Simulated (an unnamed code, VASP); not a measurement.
# Te2Pt: VASP beside the unnamed code, part 2 of 2

Wanted: the spread between two codes on one cell, functional and k mesh. The cell is taken from a series of runs on this material, whose earlier steps may have relaxed, scaled, displaced or heated it; both programs get it as it stands.

VASP 6.6.1 and the unnamed code.

So far: The structure; the unnamed code: zone-centre phonons, PBE.

**3. VASP: zone-centre phonons, PBE**

Level of this step: PBE; plane waves and PAW (Pt, Te) (VASP).

The same cell, functional, mesh and smearing now go to VASP, with its own data sets.

Lines of VASP's logs that name or quote its potential files are left out.

INCAR reads:

```
SYSTEM = Te2Pt
PREC = Accurate
ENCUT = 500
EDIFF = 1E-08
NELM = 120
ISMEAR = 1
SIGMA = 0.2
LREAL = .FALSE.
ALGO = Normal
GGA = PE
NBANDS = 17
LASPH = .TRUE.
LORBIT = 11
LWAVE = .FALSE.
LCHARG = .FALSE.
ISIF = 2
LDIPOL = .TRUE.
IDIPOL = 3
DIPOL = 0.5 0.5 0.323
LVHAR = .TRUE.
IBRION = 8
GGA_COMPAT = .FALSE.
NELMDL = -8
KPAR = 2
```

POSCAR reads:

```
Te2Pt
1.0
    3.8255058244      0.0000000000      0.0000000000
   -1.9127529122      3.3129852263      0.0000000000
    0.0000000000      0.0000000000     31.0000000000
Pt Te
1 2
Direct
    0.3333333333      0.6666666667      0.3225806452
    0.6666666667      0.3333333333      0.3737571729
    0.6666666667      0.3333333333      0.2714041175
```

KPOINTS reads:

```
Automatic mesh
0
Gamma
12 12 1
0 0 0
```

Potentials, in the order of the species: Pt and Te (PBE family, release 64).

Started as:

```
$ mpirun -np 2 vasp_std
```

Numbers of over 12 decimals in the logs are rounded to 6 here.

What it wrote:

```text
[banner, memory and clock lines left out]
running    2 mpi-ranks, on    1 nodes
 distrk:  each k-point on    1 cores,    2 groups
 distr:  one band on    1 cores,    1 groups

 POSCAR found type information on POSCAR PtTe
 POSCAR found :  2 types and       3 ions
 LDA part: xc-table for (Slater+PW92), standard interpolation
 POSCAR, INCAR and KPOINTS ok, starting setup
 FFT: planning ... GRIDC
 FFT: planning ... GRID_SOFT
 FFT: planning ... GRID
 WAVECAR not read
 entering main loop
       N       E                     dE             d eps       ncg     rms          rms(c)
DAV:   1     0.158972679893E+03    0.15897E+03   -0.63425E+03   646   0.862E+02
DAV:   2     0.454632625297E+01   -0.15443E+03   -0.14611E+03  1061   0.145E+02
DAV:   3    -0.125598348830E+02   -0.17106E+02   -0.16925E+02   808   0.602E+01
DAV:   4    -0.129103486095E+02   -0.35051E+00   -0.34964E+00   916   0.101E+01
DAV:   5    -0.129165337519E+02   -0.61851E-02   -0.61845E-02  1043   0.132E+00
DAV:   6    -0.129166049471E+02   -0.71195E-04   -0.71194E-04   948   0.103E-01
DAV:   7    -0.129166080821E+02   -0.31350E-05   -0.31352E-05  1030   0.188E-02
DAV:   8    -0.129166081472E+02   -0.65079E-07   -0.64899E-07   959   0.215E-03    0.134E+01
DAV:   9    -0.126852294025E+02    0.23138E+00   -0.14525E+00   657   0.947E+00    0.822E+00
DAV:  10    -0.127266063990E+02   -0.41377E-01   -0.13355E+00   754   0.975E+00    0.274E+00
DAV:  11    -0.125693262746E+02    0.15728E+00   -0.53240E-01   703   0.618E+00    0.418E-01
DAV:  12    -0.125719582742E+02   -0.26320E-02   -0.40588E-02   836   0.118E+00    0.295E-01
DAV:  13    -0.125713029501E+02    0.65532E-03   -0.20771E-03   824   0.356E-01    0.151E-01
DAV:  14    -0.125712646914E+02    0.38259E-04   -0.11872E-04   890   0.666E-02    0.788E-02
[...]
DAV:  26    -0.125713864144E+02   -0.17061E-06   -0.51349E-09   615   0.479E-04    0.288E-04
DAV:  27    -0.125713864673E+02   -0.52906E-07   -0.21803E-10   668   0.151E-04    0.812E-05
DAV:  28    -0.125713866255E+02   -0.15818E-06   -0.27723E-09   640   0.304E-04    0.214E-04
DAV:  29    -0.125713866493E+02   -0.23780E-07    0.12553E-10   665   0.136E-04    0.107E-04
DAV:  30    -0.125713866809E+02   -0.31579E-07   -0.85317E-11   644   0.128E-04    0.402E-05
DAV:  31    -0.125713866928E+02   -0.11954E-07    0.36297E-10   657   0.330E-05    0.128E-05
DAV:  32    -0.125713867046E+02   -0.11785E-07    0.34241E-10   508   0.313E-05    0.325E-05
DAV:  33    -0.125713867052E+02   -0.61391E-09    0.39967E-10   601   0.117E-05
   1 F= -.12571387E+02 E0= -.12569630E+02  d E =-.527158E-02
 Linear response reoptimize wavefunctions to high precision
DAV:   1    -0.125713867060E+02   -0.76125E-09    0.41081E-10   510   0.571E-06
DAV:   2    -0.125713867059E+02    0.64574E-10    0.40720E-10   562   0.169E-06
 Linear response DOF=           4
 Linear response progress:
  Degree of freedom:   1/  4
       N       E                     dE             d eps       ncg     rms          rms(c)
RMM:   1    -0.258639407421E+00   -0.25864E+00   -0.27461E-01  4560   0.327E+00
RMM:   2    -0.254336486700E+00    0.43029E-02   -0.62616E-03  3866   0.462E-01    0.165E-01
RMM:   3    -0.254464197757E+00   -0.12771E-03   -0.28255E-04  3844   0.107E-01    0.101E-01
RMM:   4    -0.255104584075E+00   -0.64039E-03   -0.43769E-04  3972   0.117E-01    0.184E-02
RMM:   5    -0.255039011266E+00    0.65573E-04   -0.24171E-05  4012   0.310E-02    0.797E-03
RMM:   6    -0.255024090081E+00    0.14921E-04   -0.38249E-06  4089   0.107E-02    0.170E-03
RMM:   7    -0.255012005917E+00    0.12084E-04   -0.21586E-06  4269   0.473E-03    0.102E-03
RMM:   8    -0.255001965054E+00    0.10041E-04   -0.20728E-06  4187   0.151E-03    0.210E-04
RMM:   9    -0.255000487547E+00    0.14775E-05   -0.17200E-06  4483   0.406E-04    0.123E-04
RMM:  11    -0.255000394995E+00   -0.34498E-06   -0.49686E-08  4612   0.498E-05    0.124E-05
RMM:  12    -0.255000592411E+00   -0.19742E-06    0.41325E-08  4442   0.218E-05    0.426E-06
RMM:  13    -0.255000620638E+00   -0.28227E-07   -0.68183E-09  4534   0.128E-05    0.158E-06
RMM:  14    -0.255000608298E+00    0.12339E-07   -0.15579E-08  4294   0.445E-06    0.575E-07
RMM:  15    -0.255000609230E+00   -0.93154E-09    0.39199E-09  3297   0.258E-06    0.184E-07
 first order change of Fermi-energy   0.13388E-03
 force on displaced ion       1 direction 1 :  -6.170  -0.003   0.000
 Linear response progress:
  Degree of freedom:   2/  4
       N       E                     dE             d eps       ncg     rms          rms(c)
RMM:   1    -0.318878645578E+00   -0.31888E+00   -0.33878E-01  1550   0.350E+00
RMM:   2    -0.302110142503E+00    0.16769E-01   -0.14934E-02  1118   0.700E-01    0.619E-01
RMM:   3    -0.316903429670E+00   -0.14793E-01   -0.10295E-01  1210   0.105E+00    0.911E-01
RMM:   4    -0.275726332088E+00    0.41177E-01   -0.24407E-02  1100   0.549E-01    0.134E-01
RMM:   5    -0.275624668539E+00    0.10166E-03   -0.14223E-03  1123   0.146E-01    0.512E-02
RMM:   6    -0.275696730495E+00   -0.72062E-04   -0.40254E-05  1139   0.310E-02    0.362E-02
RMM:   7    -0.275894298572E+00   -0.19757E-03   -0.39655E-05  1144   0.293E-02    0.606E-03
RMM:   8    -0.275909052722E+00   -0.14754E-04   -0.13005E-06  1144   0.572E-03    0.411E-03
RMM:   9    -0.275942467824E+00   -0.33415E-04   -0.49317E-06  1136   0.889E-03    0.189E-03
RMM:  10    -0.275953216312E+00   -0.10748E-04   -0.59169E-07  1161   0.240E-03    0.131E-03
RMM:  11    -0.275977671082E+00   -0.24455E-04   -0.24168E-06  1124   0.335E-03    0.576E-04
RMM:  12    -0.275985564826E+00   -0.78937E-05   -0.68017E-07  1165   0.122E-03    0.413E-04
RMM:  13    -0.275993395254E+00   -0.78304E-05    0.18238E-08  1175   0.117E-03    0.225E-04
RMM:  14    -0.275994207046E+00   -0.81179E-06   -0.99075E-07  1191   0.574E-04    0.143E-04
RMM:  15    -0.275993054805E+00    0.11522E-05   -0.93616E-07  1227   0.404E-04    0.100E-04
RMM:  16    -0.275991596357E+00    0.14584E-05   -0.53733E-08  1238   0.445E-04    0.829E-05
RMM:  17    -0.275991233402E+00    0.36296E-06   -0.25322E-07  1209   0.186E-04    0.261E-05
RMM:  18    -0.275990647723E+00    0.58568E-06   -0.14679E-07  1233   0.124E-04    0.171E-05
RMM:  19    -0.275990059601E+00    0.58812E-06   -0.32524E-07  1187   0.504E-05    0.727E-06
RMM:  20    -0.275989796158E+00    0.26344E-06   -0.13589E-08  1206   0.439E-05    0.578E-06
RMM:  21    -0.275989820547E+00   -0.24389E-07   -0.89653E-08  1141   0.154E-05    0.139E-06
RMM:  22    -0.275989829127E+00   -0.85800E-08   -0.30652E-08  1097   0.828E-06    0.139E-06
 first order change of Fermi-energy  -0.38060E-01
 force on displaced ion       1 direction 3 :  -0.000   0.000  -3.562
 Linear response progress:
  Degree of freedom:   3/  4
       N       E                     dE             d eps       ncg     rms          rms(c)
RMM:   1    -0.403828152569E-01   -0.40383E-01    0.28261E-02  6189   0.103E+00
RMM:   2    -0.398885423055E-01    0.49427E-03   -0.17994E-03  4100   0.217E-01    0.745E-02
RMM:   3    -0.398047377982E-01    0.83805E-04   -0.12743E-04  4092   0.585E-02    0.473E-02
RMM:   4    -0.397312486561E-01    0.73489E-04   -0.37676E-05  4290   0.275E-02    0.148E-02
RMM:   5    -0.397130154106E-01    0.18233E-04   -0.49241E-06  4443   0.846E-03    0.457E-03
RMM:   6    -0.397115817813E-01    0.14336E-05   -0.65962E-07  4457   0.361E-03    0.302E-03
RMM:   7    -0.397108591153E-01    0.72267E-06    0.71643E-07  4451   0.189E-03    0.112E-03
RMM:   8    -0.397105512231E-01    0.30789E-06    0.39175E-07  4528   0.593E-04    0.185E-04
RMM:   9    -0.397105120248E-01    0.39198E-07   -0.37697E-08  4538   0.283E-04    0.795E-05
RMM:  10    -0.397104402001E-01    0.71825E-07    0.24455E-08  4513   0.948E-05    0.223E-05
RMM:  11    -0.397104396116E-01    0.58853E-09   -0.27060E-08  4604   0.327E-05    0.139E-05
 first order change of Fermi-energy   0.11551E-04
 force on displaced ion       2 direction 1 :  -3.453  -0.000  -0.004
 Linear response progress:
  Degree of freedom:   4/  4
       N       E                     dE             d eps       ncg     rms          rms(c)
RMM:   1    -0.779180715008E-01   -0.77918E-01    0.11195E-01  1836   0.125E+00
RMM:   2    -0.767827262744E-01    0.11353E-02   -0.34321E-03  1126   0.364E-01    0.322E-01
RMM:   3    -0.807411632233E-01   -0.39584E-02   -0.26465E-02  1223   0.539E-01    0.462E-01
RMM:   4    -0.703488926870E-01    0.10392E-01   -0.58634E-03  1137   0.275E-01    0.124E-01
RMM:   5    -0.702113559763E-01    0.13754E-03   -0.42193E-04  1124   0.863E-02    0.262E-02
RMM:   6    -0.702683580595E-01   -0.57002E-04   -0.13415E-05  1135   0.196E-02    0.180E-02
RMM:   7    -0.703659594962E-01   -0.97601E-04   -0.57746E-06  1147   0.129E-02    0.619E-03
RMM:   8    -0.704125949395E-01   -0.46635E-04   -0.24161E-06  1150   0.745E-03    0.300E-03
RMM:   9    -0.704218009436E-01   -0.92060E-05   -0.27764E-07  1154   0.253E-03    0.216E-03
RMM:  10    -0.704775294708E-01   -0.55729E-04   -0.24299E-06  1159   0.463E-03    0.115E-03
RMM:  11    -0.704784530586E-01   -0.92359E-06   -0.16635E-07  1167   0.806E-04    0.948E-04
RMM:  12    -0.705064167834E-01   -0.27964E-04   -0.55863E-07  1165   0.186E-03    0.345E-04
RMM:  13    -0.705144846569E-01   -0.80679E-05   -0.29508E-07  1188   0.703E-04    0.360E-04
RMM:  14    -0.705185081242E-01   -0.40235E-05   -0.65572E-07  1263   0.108E-03    0.428E-04
RMM:  15    -0.705191543540E-01   -0.64623E-06   -0.98928E-07  1203   0.259E-04    0.216E-04
RMM:  16    -0.705187346289E-01    0.41973E-06   -0.12999E-07  1259   0.370E-04    0.190E-04
RMM:  17    -0.705181544794E-01    0.58015E-06   -0.90424E-08  1242   0.166E-04    0.133E-04
RMM:  18    -0.705172381210E-01    0.91636E-06   -0.11966E-07  1256   0.151E-04    0.298E-05
RMM:  19    -0.705167781521E-01    0.45997E-06   -0.79063E-08  1222   0.640E-05    0.154E-05
RMM:  20    -0.705164846407E-01    0.29351E-06   -0.22327E-09  1226   0.432E-05    0.571E-06
RMM:  21    -0.705164238312E-01    0.60809E-07   -0.94107E-09  1161   0.178E-05    0.253E-06
RMM:  22    -0.705164228940E-01    0.93729E-09   -0.53045E-09  1134   0.115E-05    0.128E-06
 first order change of Fermi-energy  -0.97463E+00
 force on displaced ion       2 direction 3 :   0.000   0.000  -6.897
 Linear response finished
```

OUTCAR, selected parts (step 3):

```text
ion  position               nearest neighbor table
   1  0.333  0.667  0.323-   2 2.72   3 2.72   2 2.72   3 2.72   2 2.72   3 2.72
   2  0.667  0.333  0.374-   1 2.72   1 2.72   1 2.72   3 3.17
   3  0.667  0.333  0.271-   1 2.72   1 2.72   1 2.72   2 3.17

  LATTYP: Found a hexagonal cell.
 ALAT       =     3.8255058244
 C/A-ratio  =     8.1035035425

 Subroutine GETGRP returns: Found 12 space group operations
 (whereof  6 operations were pure point group operations)

The static configuration has the point symmetry C_3v.
 The point group associated with its full space group is D_3h.

 Found     19 irreducible k-points:

   k-points           NKPTS =     19   k-points in BZ     NKDIM =     19   number of bands    NBANDS=     17

   dimension x,y,z NGX =    28 NGY =   28 NGZ =  240
   dimension x,y,z NGXF=    56 NGYF=   56 NGZF=  480

   ENCUT  =  500.0 eV  36.75 Ry    6.06 a.u.   6.97  6.97 56.52*2*pi/ulx,y,z

   NELECT =      22.0000    total number of electrons

 k-points in reciprocal lattice and weights: Automatic mesh
   0.00000000  0.00000000  0.00000000       0.007
   0.08333333 -0.00000000  0.00000000       0.042
   0.16666667 -0.00000000  0.00000000       0.042
   0.25000000 -0.00000000  0.00000000       0.042
   0.33333333 -0.00000000  0.00000000       0.042
   0.41666667 -0.00000000  0.00000000       0.042
   0.50000000 -0.00000000  0.00000000       0.021
   0.08333333  0.08333333  0.00000000       0.042
   0.16666667  0.08333333  0.00000000       0.083
[...]
0.33333333  0.25000000  0.00000000       0.083
   0.33333333  0.33333333  0.00000000       0.014

 dipolmoment           0.000000      0.000000      0.000000 electrons x Angstroem

 average (electrostatic) potential at core
       1 -76.2279       2 -97.0742       3 -97.0742

  Total        0.8959948      0.8959948     -0.0758707      0.0000000     -0.0000000      0.0000000
  in kB        3.6538104      3.6538104     -0.3093960      0.0000000     -0.0000000      0.0000000
  external PRESSURE =       2.3327416 kB  Pullay stress =       0.0000000 kB

  energy-cutoff  :      500.00
  volume of cell :      392.89
      direct lattice vectors                 reciprocal lattice vectors
     3.825505824  0.000000000  0.000000000     0.261403340  0.150921289  0.000000000
    -1.912752912  3.312985226  0.000000000     0.000000000  0.301842578  0.000000000
     0.000000000  0.000000000 31.000000000     0.000000000  0.000000000  0.032258065

 POSITION                                       TOTAL-FORCE (eV/Angst)
 -----------------------------------------------------------------------------------
     -0.00000      2.20866     10.00000         0.000000      0.000000     -0.000000
      1.91275      1.10433     11.58647         0.000000      0.000000     -0.019579
      1.91275      1.10433      8.41353        -0.000000      0.000000      0.019579
 -----------------------------------------------------------------------------------
    total drift:                                0.000000     -0.000000      0.000016

 Eigenvectors and eigenvalues of the dynamical matrix
 ----------------------------------------------------

   1 f  =    4.467348 THz    28.069177 2PiTHz  149.014696 cm-1    18.475459 meV
             X         Y         Z           dx          dy          dz
     -0.000000  2.208657 10.000000    -0.000000    0.000000   -0.000000
      1.912753  1.104328 11.586472     0.000000   -0.000000   -0.707107
      1.912753  1.104328  8.413528     0.000000   -0.000000    0.707107

   2 f  =    3.693858 THz    23.209192 2PiTHz  123.213826 cm-1    15.276561 meV
             X         Y         Z           dx          dy          dz
     -0.000000  2.208657 10.000000    -0.000006    0.752650   -0.000000
      1.912753  1.104328 11.586472     0.000003   -0.465574   -0.000000
      1.912753  1.104328  8.413528     0.000003   -0.465574   -0.000000

   3 f  =    3.693858 THz    23.209192 2PiTHz  123.213826 cm-1    15.276561 meV
             X         Y         Z           dx          dy          dz
     -0.000000  2.208657 10.000000     0.752650    0.000006   -0.000000
      1.912753  1.104328 11.586472    -0.465574   -0.000003    0.000000
      1.912753  1.104328  8.413528    -0.465574   -0.000003    0.000000

   4 f  =    3.346259 THz    21.025164 2PiTHz  111.619176 cm-1    13.839008 meV
             X         Y         Z           dx          dy          dz
     -0.000000  2.208657 10.000000     0.000000   -0.000000    0.642498
      1.912753  1.104328 11.586472    -0.000000    0.000000   -0.541847
      1.912753  1.104328  8.413528     0.000000   -0.000000   -0.541847

   5 f  =    2.704212 THz    16.991065 2PiTHz   90.202804 cm-1    11.183717 meV
             X         Y         Z           dx          dy          dz
     -0.000000  2.208657 10.000000    -0.000000   -0.000000    0.000000
      1.912753  1.104328 11.586472     0.000005   -0.707107   -0.000000
      1.912753  1.104328  8.413528    -0.000005    0.707107   -0.000000

   6 f  =    2.704212 THz    16.991065 2PiTHz   90.202804 cm-1    11.183717 meV
             X         Y         Z           dx          dy          dz
     -0.000000  2.208657 10.000000    -0.000000    0.000000    0.000000
      1.912753  1.104328 11.586472    -0.707107   -0.000005    0.000000
      1.912753  1.104328  8.413528     0.707107    0.000005    0.000000

   7 f/i=    0.001029 THz     0.006466 2PiTHz    0.034326 cm-1     0.004256 meV
             X         Y         Z           dx          dy          dz
     -0.000000  2.208657 10.000000     0.628807    0.195242    0.000000
      1.912753  1.104328 11.586472     0.508267    0.157815    0.000000
      1.912753  1.104328  8.413528     0.508267    0.157815    0.000000

   8 f/i=    0.001029 THz     0.006466 2PiTHz    0.034326 cm-1     0.004256 meV
             X         Y         Z           dx          dy          dz
     -0.000000  2.208657 10.000000    -0.195242    0.628807    0.000000
      1.912753  1.104328 11.586472    -0.157815    0.508267    0.000000
      1.912753  1.104328  8.413528    -0.157815    0.508267    0.000000

   9 f/i=    0.521504 THz     3.276704 2PiTHz   17.395491 cm-1     2.156765 meV
             X         Y         Z           dx          dy          dz
     -0.000000  2.208657 10.000000    -0.000000   -0.000000    0.766288
      1.912753  1.104328 11.586472    -0.000000   -0.000000    0.454315
      1.912753  1.104328  8.413528    -0.000000   -0.000000    0.454315

 ELASTIC MODULI CONTR FROM IONIC RELAXATION (kBar)
 Direction    XX          YY          ZZ          XY          YZ          ZX
 --------------------------------------------------------------------------------
 XX        -141.6583    -74.0892   -151.3996      0.0000     -0.0000     -0.0000
 YY         -74.0892   -141.6583   -151.3996     -0.0000      0.0000     -0.0000
 ZZ        -151.3996   -151.3996   -212.4877     -0.0000     -0.0000     -0.0000
 XY           0.0000     -0.0000     -0.0000    -33.7846      0.0000      0.0000
 YZ          -0.0000      0.0000     -0.0000      0.0000    -71.7126      0.0000
 ZX          -0.0000     -0.0000     -0.0000      0.0000      0.0000    -70.2164
 --------------------------------------------------------------------------------

 vacuum level on the upper side and lower side of the slab         2.400         2.400
```

Energies printed during the response cycles are not total energies of the cell.

**4. Side by side**

Known differences besides the potentials themselves: the unnamed code cuts the interaction across the vacuum, VASP repeats the sheet with a dipole correction (LDIPOL); the data sets hold 50 valence electrons in the unnamed code (on its PAW soft_1 files) and 22 in VASP; the cutoff is 420 eV in the unnamed code and 500 eV in VASP. Total energies have different zeros and are not compared.

Both answers:

```
                              quantity  unnamed  VASP  difference
frequency 1 of the sorted lists (cm⁻¹)     0.0  -17.4       +17.4
```

That frequency is where the two lists differ most. Here are all the zone-centre modes by rising frequency (cm⁻¹; imaginary ones negative). Three are rigid translations and should lie at zero:

```
program                                                    modes
 unnamed   0.0, 0.0, 0.0, 90.3, 90.3, 111.5, 123.2, 123.2, 149.1
   VASP  -17.4, 0.0, 0.0, 90.2, 90.2, 111.6, 123.2, 123.2, 149.0
```

Not compared: the zone-centre modes one by one (VASP has an acoustic mode far from zero). Where the cell holds vacuum, a pressure given here is an average over it and none of the material.

**5. What came out**

| Quantity | Value |
| --- | --- |
| difference in frequency 1 of the sorted lists (zone-centre phonons, PBE) | 17 cm⁻¹ |

The difference in frequency 1 of the sorted lists is 17 cm⁻¹ (zone-centre phonons, PBE). The data sets hold unlike numbers of valence electrons (50 in the unnamed code and 22 in VASP), so part of the differences may come from the potentials. What causes the difference of the zone-centre phonons, PBE pair stays open here. Such differences can come from data sets, numerical settings and the points named under the comparisons, not from the functional's error against experiment.

**Going back: the dipole correction in a response run**

The input of VASP's phonon run in step 3 combines linear response (IBRION = 8) with the dipole correction (LDIPOL). VASP doesn't warn of that, but in this version the combination can spoil the modes that move atoms along the normal. The modes show it: a free slab can be moved in any direction at no cost, so three of them must be zero, yet only two lie within 10 cm⁻¹ of zero.

The rerun leaves the dipole correction out. Changes to INCAR:

```diff
-LDIPOL = .TRUE.
-IDIPOL = 3
-DIPOL = 0.5 0.5 0.323
-LVHAR = .TRUE.
-KPAR = 2
+KPAR = 8
```

KPAR shares the k points among the ranks. The runs side by side:

| run | LDIPOL |
| --- | --- |
| first run | on |
| rerun | off |
| finite displacements | on |

The modes in cm⁻¹, with imaginary ones negative and each column sorted, so that a row need not be the same vibration throughout:

| no. | first run | rerun | finite displacements | unnamed code, unchanged |
| --- | --- | --- | --- | --- |
| 1 | -17.4 | 0.0 | 0.0 | 0.0 |
| 2 | 0.0 | 0.0 | 0.0 | 0.0 |
| 3 | 0.0 | 0.0 | 0.0 | 0.0 |
| 4 | 90.2 | 90.2 | 90.1 | 90.3 |
| 5 | 90.2 | 90.2 | 90.1 | 90.3 |
| 6 | 111.6 | 110.9 | 110.9 | 111.5 |
| 7 | 123.2 | 123.2 | 123.3 | 123.2 |
| 8 | 123.2 | 123.2 | 123.3 | 123.2 |
| 9 | 149.0 | 149.1 | 149.1 | 149.1 |

Finite displacements (IBRION = 6) are an independent check, and do work with the dipole correction. Row by row, the rerun and that check differ by at most 0.1 cm⁻¹. The first run was on 2 MPI ranks of Intel Xeon Platinum 8375C at 2.90GHz (Ice Lake), shared host. The new runs used another build of VASP 6.6.1, on 8 MPI ranks of AMD EPYC (Zen 4) in a virtual machine, shared host.

Row by row, the first run and the rerun differ most at no. 1 (-17.4 against 0.0 cm⁻¹). Row by row, the rerun and the unnamed code differ by at most 0.6 cm⁻¹. The new values replace the first ones. The other numbers above are still those of the first settings.

[Lines on the potential files, build, host, timing and source positions are cut from VASP's logs without a mark.]

[Logs are printed without paths, hosts, clocks, repeated set-up lines and the standing remarks that a program may print on its own settings, such as how far it seeks lower states.]

[Hosts, paths, dates, database ids (printed as entryN), source tags and the programs' standing remarks are cut or masked in the printed files.]

[VASP runs that did not converge can be left out without a line of their own.]
